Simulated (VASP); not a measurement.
# free-standing square Ir monolayer, spacing 3.069 A: magnetic orders, part 2 of 4

Wanted: the lowest of several collinear orders of free-standing square Ir monolayer, spacing 3.069 A.

VASP 6.6.1, plane waves and PAW; the level of theory is named at each step.

Still holding for the runs below: A U on the itinerant d states of such a compound is hard to justify; it moves the bands at the Fermi level and favours large moments.

So far: The structure; Magnetic order, start order fm, signs ++++.

### Step 2. Magnetic order, start order fm, signs ++++ (continued)

Level of this step: PBE, DFT+U (Ir d 2 eV), spin-polarised, from parallel moments; plane waves and PAW (Ir) (VASP).

Valence density in the ca plane at fractional y = 0.000, with atoms of Ir within 0.2 Å of it. It is the smooth field of the valence electrons, not physical close to the nuclei.

Ten steps, logarithmic in the rise over the least value, from '0' (0.0 e/Å³) to '9' (2.6 e/Å³), each cell a mean:
```
0000000000000012468999853100000000000000
0000000000000001357888642100000000000000
0000000000000001245676532100000000000000
0000000000000001234554421000000000000000
0000000000000001234554421000000000000000
0000000000000001245676532100000000000000
0000000000000001357888752100000000000000
0000000000000012478999853100000000000000
0000000000000012478999863100000000000000
0000000000000012468998753100000000000000
0000000000000001356787642100000000000000
0000000000000001234555431100000000000000
0000000000000001234454321000000000000000
0000000000000001235565431100000000000000
0000000000000001356787642100000000000000
0000000000000012468998753100000000000000
0000000000000012478999863100000000000000
```
Columns run along c (14.0 Å), rows up along a (6.1 Å). Atoms in or near the plane, at fractional coordinates: Ir at (0.50, 0.00), Ir at (0.50, 0.50).

The largest moment at the end is 2.13 μB, and the cell's total moment is 8.51 μB.

### Step 3. Magnetic order, start order AFM 1, signs +--+

This step: PBE, DFT+U (Ir d 2 eV), spin-polarised, from moments of both signs; plane waves and PAW (Ir) (VASP 6.6.1).

File INCAR:

```
SYSTEM = Ir
PREC = Normal
ENCUT = 350
EDIFF = 1E-06
NELM = 150
ISMEAR = 0
SIGMA = 0.05
LREAL = .FALSE.
ALGO = Normal
GGA = PE
NBANDS = 32
ISPIN = 2
MAGMOM = 0.6 -0.6 -0.6 0.6
LDAU = .TRUE.
LDAUTYPE = 2
LDAUL = 2
LDAUU = 2
LDAUJ = 0
LDAUPRINT = 1
LASPH = .TRUE.
LMAXMIX = 4
LORBIT = 11
LWAVE = .FALSE.
LCHARG = .TRUE.
KPAR = 2
AMIX = 0.2
BMIX = 1E-04
AMIX_MAG = 0.8
BMIX_MAG = 1E-04
```

File POSCAR:

```
Ir
1.0
    6.1380000000      0.0000000000      0.0000000000
    0.0000000000      6.1380000000      0.0000000000
    0.0000000000      0.0000000000     14.0000000000
Ir
4
Direct
    0.0000000000      0.0000000000      0.5000000000
    0.0000000000      0.5000000000      0.5000000000
    0.5000000000      0.0000000000      0.5000000000
    0.5000000000      0.5000000000      0.5000000000
```

File KPOINTS:

```
Automatic mesh
0
Gamma
4 4 1
0 0 0
```

The projector-augmented-wave data sets are Ir (PBE family, release 64).

On the command line:

```console
mpirun -np 2 vasp_std
```

The log of the run:

```text
[... set-up lines as in an earlier step ...]
 entering main loop
       N       E                     dE             d eps       ncg     rms          rms(c)
DAV:   1     0.201749910864E+03    0.20175E+03   -0.86646E+03   768   0.588E+02
DAV:   2     0.177210048026E+02   -0.18403E+03   -0.15366E+03   960   0.168E+02
DAV:   3    -0.931534747769E+01   -0.27036E+02   -0.24918E+02   992   0.625E+01
DAV:   4    -0.100144159521E+02   -0.69907E+00   -0.68098E+00   856   0.148E+01
DAV:   5    -0.100297599485E+02   -0.15344E-01   -0.15325E-01   928   0.154E+00    0.777E+00
DAV:   6    -0.932430609834E+01    0.70545E+00   -0.15146E+00   912   0.777E+00    0.459E+00
DAV:   7    -0.957829846244E+01   -0.25399E+00   -0.73307E-01   888   0.497E+00    0.414E+00
DAV:   8    -0.971379751532E+01   -0.13550E+00   -0.57298E-02   864   0.134E+00    0.419E+00
DAV:   9    -0.976475922989E+01   -0.50962E-01   -0.42293E-03   864   0.343E-01    0.415E+00
DAV:  10    -0.106343318894E+02   -0.86957E+00   -0.55484E-01  1040   0.449E+00    0.415E+00
DAV:  11    -0.107368239965E+02   -0.10249E+00   -0.82852E-02   832   0.188E+00    0.380E+00
DAV:  12    -0.111392917791E+02   -0.40247E+00   -0.25706E-01   880   0.333E+00    0.315E+00
DAV:  13    -0.112229181739E+02   -0.83626E-01   -0.13173E-01   848   0.203E+00    0.231E+00
DAV:  14    -0.111934389455E+02    0.29479E-01   -0.60047E-02   816   0.171E+00    0.221E+00
DAV:  15    -0.112039122278E+02   -0.10473E-01   -0.65897E-02   784   0.170E+00    0.193E+00
DAV:  16    -0.112594548106E+02   -0.55543E-01   -0.62454E-02   848   0.177E+00    0.135E+00
DAV:  17    -0.112646888450E+02   -0.52340E-02   -0.99601E-03   816   0.794E-01    0.117E+00
DAV:  18    -0.112542871709E+02    0.10402E-01   -0.11475E-02   880   0.745E-01    0.118E+00
DAV:  19    -0.112632889233E+02   -0.90018E-02   -0.14964E-02   832   0.896E-01    0.447E-01
DAV:  20    -0.112621812848E+02    0.11076E-02   -0.10196E-02   768   0.713E-01    0.427E-01
DAV:  21    -0.112622388469E+02   -0.57562E-04   -0.15377E-03   816   0.282E-01    0.415E-01
DAV:  22    -0.112652407660E+02   -0.30019E-02   -0.18912E-03   768   0.265E-01    0.241E-01
DAV:  23    -0.112669600175E+02   -0.17193E-02   -0.15137E-03   880   0.236E-01    0.818E-02
DAV:  24    -0.112668807646E+02    0.79253E-04   -0.36207E-04   848   0.109E-01    0.832E-02
DAV:  25    -0.112670176660E+02   -0.13690E-03   -0.39281E-05   768   0.436E-02    0.558E-02
DAV:  26    -0.112670593073E+02   -0.41641E-04   -0.17898E-05   864   0.281E-02    0.281E-02
DAV:  27    -0.112670684798E+02   -0.91726E-05   -0.39773E-05   848   0.446E-02    0.216E-02
DAV:  28    -0.112670798604E+02   -0.11381E-04   -0.12274E-05   848   0.292E-02    0.349E-03
DAV:  29    -0.112670798821E+02   -0.21688E-07   -0.65004E-07   560   0.550E-03
   1 F= -.11267080E+02 E0= -.11264688E+02  d E =-.478459E-02  mag=    -0.0000
```

The job ended after 32 s (2 MPI ranks of AMD EPYC 9R45, shared host; peak memory 0.56 GiB).

From OUTCAR (step 3):

```text
The static configuration has the point symmetry D_4h.

 Found      6 irreducible k-points:

   NELECT =      36.0000    total number of electrons

atom =   1  type =  1  l = 2

 onsite density matrix

spin component  1

  0.9086 -0.0000 -0.0000  0.0000  0.0000
 -0.0000  0.8917 -0.0000 -0.0000  0.0000
 -0.0000 -0.0000  0.8918 -0.0000  0.0000
  0.0000 -0.0000 -0.0000  0.8917  0.0000
  0.0000  0.0000  0.0000  0.0000  0.7901

spin component  2

  0.8744  0.0000 -0.0000  0.0000 -0.0000
  0.0000  0.0146  0.0000  0.0000 -0.0000
 -0.0000  0.0000  0.8895  0.0000 -0.0000
  0.0000  0.0000  0.0000  0.0146  0.0000
 -0.0000 -0.0000 -0.0000  0.0000  0.6673

 occupancies and eigenvectors

  o =  0.0146  v =  0.0000  0.0000  0.0000  0.0000  0.0000  0.0000 -0.9859  0.0000 -0.1674  0.0000      0.0000  0.0000  0.0000  0.0000  0.0000  0.0000  0.0000  0.0000  0.0000  0.0000
  o =  0.0146  v =  0.0000  0.0000  0.0000  0.0000  0.0000  0.0000  0.1674  0.0000 -0.9859  0.0000      0.0000  0.0000  0.0000  0.0000  0.0000  0.0000  0.0000  0.0000  0.0000  0.0000
  o =  0.6673  v =  0.0000  0.0000  0.0000  0.0000  0.0000  0.0000  0.0000 -0.0000 -0.0000  1.0000      0.0000  0.0000  0.0000  0.0000  0.0000  0.0000  0.0000  0.0000  0.0000  0.0000
  o =  0.7901  v =  0.0000  0.0000 -0.0000 -0.0000  1.0000  0.0000  0.0000  0.0000  0.0000  0.0000      0.0000  0.0000  0.0000  0.0000  0.0000  0.0000  0.0000  0.0000  0.0000  0.0000
  o =  0.8744  v =  0.0000  0.0000  0.0000  0.0000  0.0000  1.0000  0.0000  0.0000  0.0000  0.0000      0.0000  0.0000  0.0000  0.0000  0.0000  0.0000  0.0000  0.0000  0.0000  0.0000
  o =  0.8895  v =  0.0000  0.0000  0.0000  0.0000  0.0000  0.0000  0.0000 -1.0000 -0.0000  0.0000      0.0000  0.0000  0.0000  0.0000  0.0000  0.0000  0.0000  0.0000  0.0000  0.0000
  o =  0.8917  v =  0.0000 -0.5395 -0.0000  0.8420  0.0000  0.0000  0.0000  0.0000  0.0000  0.0000      0.0000  0.0000  0.0000  0.0000  0.0000  0.0000  0.0000  0.0000  0.0000  0.0000
  o =  0.8917  v =  0.0000  0.8420  0.0000  0.5395 -0.0000  0.0000  0.0000  0.0000  0.0000  0.0000      0.0000  0.0000  0.0000  0.0000  0.0000  0.0000  0.0000  0.0000  0.0000  0.0000
  o =  0.8918  v =  0.0000 -0.0000  1.0000 -0.0000  0.0000  0.0000  0.0000  0.0000  0.0000  0.0000      0.0000  0.0000  0.0000  0.0000  0.0000  0.0000  0.0000  0.0000  0.0000  0.0000
  o =  0.9086  v =  1.0000  0.0000  0.0000  0.0000  0.0000  0.0000  0.0000  0.0000  0.0000  0.0000      0.0000  0.0000  0.0000  0.0000  0.0000  0.0000  0.0000  0.0000  0.0000  0.0000

atom =   2  type =  1  l = 2

 onsite density matrix

spin component  1

  0.8744  0.0000 -0.0000 -0.0000 -0.0000
  0.0000  0.0146  0.0000 -0.0000  0.0000
 -0.0000  0.0000  0.8895  0.0000  0.0000
 -0.0000 -0.0000  0.0000  0.0146  0.0000
 -0.0000  0.0000  0.0000  0.0000  0.6673

spin component  2

  0.9086 -0.0000 -0.0000  0.0000  0.0000
 -0.0000  0.8917  0.0000  0.0000 -0.0000
 -0.0000  0.0000  0.8918 -0.0000 -0.0000
  0.0000  0.0000 -0.0000  0.8917 -0.0000
  0.0000 -0.0000 -0.0000 -0.0000  0.7901

 occupancies and eigenvectors

  o =  0.0146  v =  0.0000  0.8005  0.0000 -0.5993 -0.0000  0.0000  0.0000  0.0000  0.0000  0.0000      0.0000  0.0000  0.0000  0.0000  0.0000  0.0000  0.0000  0.0000  0.0000  0.0000
  o =  0.0146  v =  0.0000  0.5993  0.0000  0.8005  0.0000  0.0000  0.0000  0.0000  0.0000  0.0000      0.0000  0.0000  0.0000  0.0000  0.0000  0.0000  0.0000  0.0000  0.0000  0.0000
  o =  0.6673  v =  0.0000  0.0000 -0.0000 -0.0000  1.0000  0.0000  0.0000  0.0000  0.0000  0.0000      0.0000  0.0000  0.0000  0.0000  0.0000  0.0000  0.0000  0.0000  0.0000  0.0000
  o =  0.7901  v =  0.0000  0.0000  0.0000  0.0000  0.0000  0.0000  0.0000  0.0000  0.0000  1.0000      0.0000  0.0000  0.0000  0.0000  0.0000  0.0000  0.0000  0.0000  0.0000  0.0000
  o =  0.8744  v =  1.0000  0.0000  0.0000  0.0000  0.0000  0.0000  0.0000  0.0000  0.0000  0.0000      0.0000  0.0000  0.0000  0.0000  0.0000  0.0000  0.0000  0.0000  0.0000  0.0000
  o =  0.8895  v =  0.0000  0.0000 -1.0000  0.0000 -0.0000  0.0000  0.0000  0.0000  0.0000  0.0000      0.0000  0.0000  0.0000  0.0000  0.0000  0.0000  0.0000  0.0000  0.0000  0.0000
  o =  0.8917  v =  0.0000  0.0000  0.0000  0.0000  0.0000  0.0000 -0.1250  0.0000  0.9922  0.0000      0.0000  0.0000  0.0000  0.0000  0.0000  0.0000  0.0000  0.0000  0.0000  0.0000
  o =  0.8917  v =  0.0000  0.0000  0.0000  0.0000  0.0000  0.0000  0.9922 -0.0000  0.1250 -0.0000      0.0000  0.0000  0.0000  0.0000  0.0000  0.0000  0.0000  0.0000  0.0000  0.0000
  o =  0.8918  v =  0.0000  0.0000  0.0000  0.0000  0.0000  0.0000  0.0000  1.0000 -0.0000 -0.0000      0.0000  0.0000  0.0000  0.0000  0.0000  0.0000  0.0000  0.0000  0.0000  0.0000
  o =  0.9086  v =  0.0000  0.0000  0.0000  0.0000  0.0000  1.0000  0.0000  0.0000  0.0000  0.0000      0.0000  0.0000  0.0000  0.0000  0.0000  0.0000  0.0000  0.0000  0.0000  0.0000

atom =   3  type =  1  l = 2

 onsite density matrix

spin component  1

  0.8744 -0.0000  0.0000  0.0000 -0.0000
 -0.0000  0.0146 -0.0000 -0.0000  0.0000
  0.0000 -0.0000  0.8895  0.0000 -0.0000
  0.0000 -0.0000  0.0000  0.0146 -0.0000
 -0.0000  0.0000 -0.0000 -0.0000  0.6673

spin component  2

  0.9086  0.0000 -0.0000 -0.0000  0.0000
  0.0000  0.8917  0.0000  0.0000  0.0000
 -0.0000  0.0000  0.8918 -0.0000  0.0000
 -0.0000  0.0000 -0.0000  0.8917 -0.0000
[...]
o =  0.9086  v =  0.0000  0.0000  0.0000  0.0000  0.0000  1.0000  0.0000  0.0000  0.0000  0.0000      0.0000  0.0000  0.0000  0.0000  0.0000  0.0000  0.0000  0.0000  0.0000  0.0000

atom =   4  type =  1  l = 2

 onsite density matrix

spin component  1

  0.9086 -0.0000 -0.0000 -0.0000 -0.0000
 -0.0000  0.8917  0.0000 -0.0000  0.0000
 -0.0000  0.0000  0.8918 -0.0000 -0.0000
 -0.0000 -0.0000 -0.0000  0.8917 -0.0000
 -0.0000  0.0000 -0.0000 -0.0000  0.7901

spin component  2

  0.8744  0.0000 -0.0000  0.0000  0.0000
  0.0000  0.0146 -0.0000 -0.0000 -0.0000
 -0.0000 -0.0000  0.8895  0.0000  0.0000
  0.0000 -0.0000  0.0000  0.0146 -0.0000
  0.0000 -0.0000  0.0000 -0.0000  0.6673

 occupancies and eigenvectors

  o =  0.0146  v =  0.0000  0.0000  0.0000  0.0000  0.0000  0.0000  0.9909  0.0000 -0.1343  0.0000      0.0000  0.0000  0.0000  0.0000  0.0000  0.0000  0.0000  0.0000  0.0000  0.0000
  o =  0.0146  v =  0.0000  0.0000  0.0000  0.0000  0.0000  0.0000 -0.1343 -0.0000 -0.9909 -0.0000      0.0000  0.0000  0.0000  0.0000  0.0000  0.0000  0.0000  0.0000  0.0000  0.0000
  o =  0.6673  v =  0.0000  0.0000  0.0000  0.0000  0.0000  0.0000  0.0000  0.0000  0.0000 -1.0000      0.0000  0.0000  0.0000  0.0000  0.0000  0.0000  0.0000  0.0000  0.0000  0.0000
  o =  0.7901  v =  0.0000 -0.0000 -0.0000 -0.0000 -1.0000  0.0000  0.0000  0.0000  0.0000  0.0000      0.0000  0.0000  0.0000  0.0000  0.0000  0.0000  0.0000  0.0000  0.0000  0.0000
  o =  0.8744  v =  0.0000  0.0000  0.0000  0.0000  0.0000  1.0000  0.0000  0.0000  0.0000  0.0000      0.0000  0.0000  0.0000  0.0000  0.0000  0.0000  0.0000  0.0000  0.0000  0.0000
  o =  0.8895  v =  0.0000  0.0000  0.0000  0.0000  0.0000  0.0000  0.0000 -1.0000  0.0000 -0.0000      0.0000  0.0000  0.0000  0.0000  0.0000  0.0000  0.0000  0.0000  0.0000  0.0000
  o =  0.8917  v =  0.0000 -0.7450 -0.0000  0.6671  0.0000  0.0000  0.0000  0.0000  0.0000  0.0000      0.0000  0.0000  0.0000  0.0000  0.0000  0.0000  0.0000  0.0000  0.0000  0.0000
  o =  0.8917  v =  0.0000 -0.6671 -0.0000 -0.7450  0.0000  0.0000  0.0000  0.0000  0.0000  0.0000      0.0000  0.0000  0.0000  0.0000  0.0000  0.0000  0.0000  0.0000  0.0000  0.0000
  o =  0.8918  v =  0.0000 -0.0000  1.0000 -0.0000 -0.0000  0.0000  0.0000  0.0000  0.0000  0.0000      0.0000  0.0000  0.0000  0.0000  0.0000  0.0000  0.0000  0.0000  0.0000  0.0000
  o =  0.9086  v =  1.0000  0.0000  0.0000  0.0000  0.0000  0.0000  0.0000  0.0000  0.0000  0.0000      0.0000  0.0000  0.0000  0.0000  0.0000  0.0000  0.0000  0.0000  0.0000  0.0000

 E-fermi :  -3.2539

 spin component 1
 k-point     1 :       0.0000    0.0000    0.0000
  band No.  band energies     occupation
    ...
     12      -5.2259      1.00000
     13      -4.7532      1.00000
     14      -4.7413      1.00000
     15      -4.2625      1.00000
     16      -3.6648      1.00000
     17      -2.6248      0.00000
     18      -2.6248      0.00000
     19      -2.5452      0.00000
     20      -2.5452      0.00000
     21      -2.5011      0.00000
    ...

 k-point     2 :       0.2500    0.0000    0.0000
  band No.  band energies     occupation
    ...
     13      -4.7794      1.00000
     14      -4.7791      1.00000
     15      -4.3487      1.00000
     16      -3.8219      1.00000
     17      -3.6508      1.00000
     18      -3.1887      0.03265
     19      -2.8207      0.00000
     20      -2.7859      0.00000
     21      -2.6172      0.00000
     22      -2.5611      0.00000
    ...

 k-point     3 :       0.5000    0.0000    0.0000
  band No.  band energies     occupation
    ...
     14      -4.9524      1.00000
     15      -4.4185      1.00000
     16      -4.4185      1.00000
     17      -4.1559      1.00000
     18      -4.1559      1.00000
     19      -2.9700      0.00000
     20      -2.9700      0.00000
     21      -2.5932      0.00000
     22      -2.5932      0.00000
     23      -0.5234      0.00000
    ...

 k-point     4 :       0.2500    0.2500    0.0000
  band No.  band energies     occupation
    ...
     15      -4.6479      1.00000
     16      -3.9906      1.00000
     17      -3.5132      1.00000
     18      -3.3312      0.98559
     19      -3.3125      0.95136
     20      -2.9697      0.00000
     21      -2.9094      0.00000
     22      -2.6513      0.00000
     23      -2.6115      0.00000
     24      -1.7707      0.00000
    ...

  Total      -14.6614658    -14.6614658     -0.1185288      0.0000000     -0.0000000      0.0000000
  in kB      -44.5354833    -44.5354833     -0.3600415      0.0000000     -0.0000000      0.0000000
  external PRESSURE =     -29.8103360 kB  Pullay stress =       0.0000000 kB

 POSITION                                       TOTAL-FORCE (eV/Angst)
 -----------------------------------------------------------------------------------
      0.00000      0.00000      7.00000         0.000000     -0.000000      0.000000
      0.00000      3.06900      7.00000         0.000000     -0.000000     -0.000000
      3.06900      0.00000      7.00000        -0.000000      0.000000     -0.000000
      3.06900      3.06900      7.00000        -0.000000      0.000000      0.000000
 -----------------------------------------------------------------------------------
    total drift:                                0.000000     -0.000000      0.000000

  FREE ENERGIE OF THE ION-ELECTRON SYSTEM (eV)
  ---------------------------------------------------
  free  energy   TOTEN  =       -11.2670798821 eV

  energy  without entropy=      -11.2622952917  energy(sigma->0) =      -11.26468759

 total charge
# of ion       s       p       d       tot
------------------------------------------
    1        0.623   0.139   6.796   7.558
    2        0.623   0.139   6.796   7.558
    3        0.623   0.139   6.796   7.558
    4        0.623   0.139   6.796   7.558
--------------------------------------------------
tot          2.493   0.557  27.183  30.233

 magnetization (x)
# of ion       s       p       d       tot
------------------------------------------
    1        0.074   0.012   1.904   1.990
    2       -0.074  -0.012  -1.904  -1.990
    3       -0.074  -0.012  -1.904  -1.990
    4        0.074   0.012   1.904   1.990
--------------------------------------------------
tot          0.000   0.000  -0.000  -0.000

[... 8 parts as in an earlier step ...]

[... 4 further parts left out ...]
```

This step gave:

| Property | Result |
| --- | --- |
| electronic cycles | 29 |
| free energy (TOTEN) | -11.27 eV |
| energy at zero smearing | -11.26 eV |
| Fermi energy | -3.254 eV |

Spin moment in the PAW sphere by atom:

```csv
atom,spin moment in the PAW sphere (μB)
Ir1,1.99
Ir2,-1.99
Ir3,-1.99
Ir4,1.99
```

Spin density in the ca plane at fractional y = 0.000, with atoms of Ir within 0.2 Å of it.

Ten even steps from '0' (-0.73 e/Å³) to '9' (0.75 e/Å³), each cell a mean:
```
4444444444444444557998654444444444444444
4444444444444444557767655444444444444444
4444444444444444555555555444444444444444
4444444444444444455555554444444444444444
4444444444444444444444444444444444444444
4444444444444444444444444444444444444444
4444444444444444442231344444444444444444
4444444444444444442001344444444444444444
4444444444444444442001344444444444444444
4444444444444444441111244444444444444444
4444444444444444443343344444444444444444
4444444444444444444444444444444444444444
4444444444444444444444444444444444444444
4444444444444444555555554444444444444444
4444444444444444556656655444444444444444
4444444444444444557878654444444444444444
4444444444444444456998544444444444444444
```
Columns run along c (14.0 Å), rows up along a (6.1 Å). Atoms in or near the plane, at fractional coordinates: Ir at (0.50, 0.00), Ir at (0.50, 0.50).

Valence density in the ca plane at fractional y = 0.000, with atoms of Ir within 0.2 Å of it. It is the smooth field of the valence electrons, not physical close to the nuclei.

Ten steps, logarithmic in the rise over the least value, from '0' (0.0 e/Å³) to '9' (2.6 e/Å³), each cell a mean:
```
0000000000000012478999863200000000000000
0000000000000012357887643100000000000000
0000000000000001245676432100000000000000
0000000000000001234554321000000000000000
0000000000000001234554321000000000000000
0000000000000001245676432100000000000000
0000000000000012357888653100000000000000
0000000000000012478999863200000000000000
0000000000000012579999863200000000000000
0000000000000012468898753100000000000000
0000000000000001346787542100000000000000
0000000000000001234565431000000000000000
0000000000000001234454321000000000000000
0000000000000001234565431100000000000000
0000000000000001346787542100000000000000
0000000000000012468998753100000000000000
0000000000000012579999864200000000000000
```
Columns run along c (14.0 Å), rows up along a (6.1 Å). Atoms in or near the plane, at fractional coordinates: Ir at (0.50, 0.00), Ir at (0.50, 0.50).

The largest moment at the end is 1.99 μB, and the cell's total moment is 0.00 μB.

[end of part 2 of 4]

[Lines on the potential files, build, host, timing and source positions are cut from VASP's logs without a mark.]

[Logs are printed without paths, hosts, clocks, repeated set-up lines and the standing remarks that a program may print on its own settings, such as how far it seeks lower states.]

[Hosts, paths, dates, database ids (printed as entryN), source tags and the programs' standing remarks are cut or masked in the printed files.]

[In band tables of VASP the shares of atoms and orbitals are scaled to a sum of 1 inside the atoms' spheres.]

[Runs that stopped without an error message from VASP are left out.]
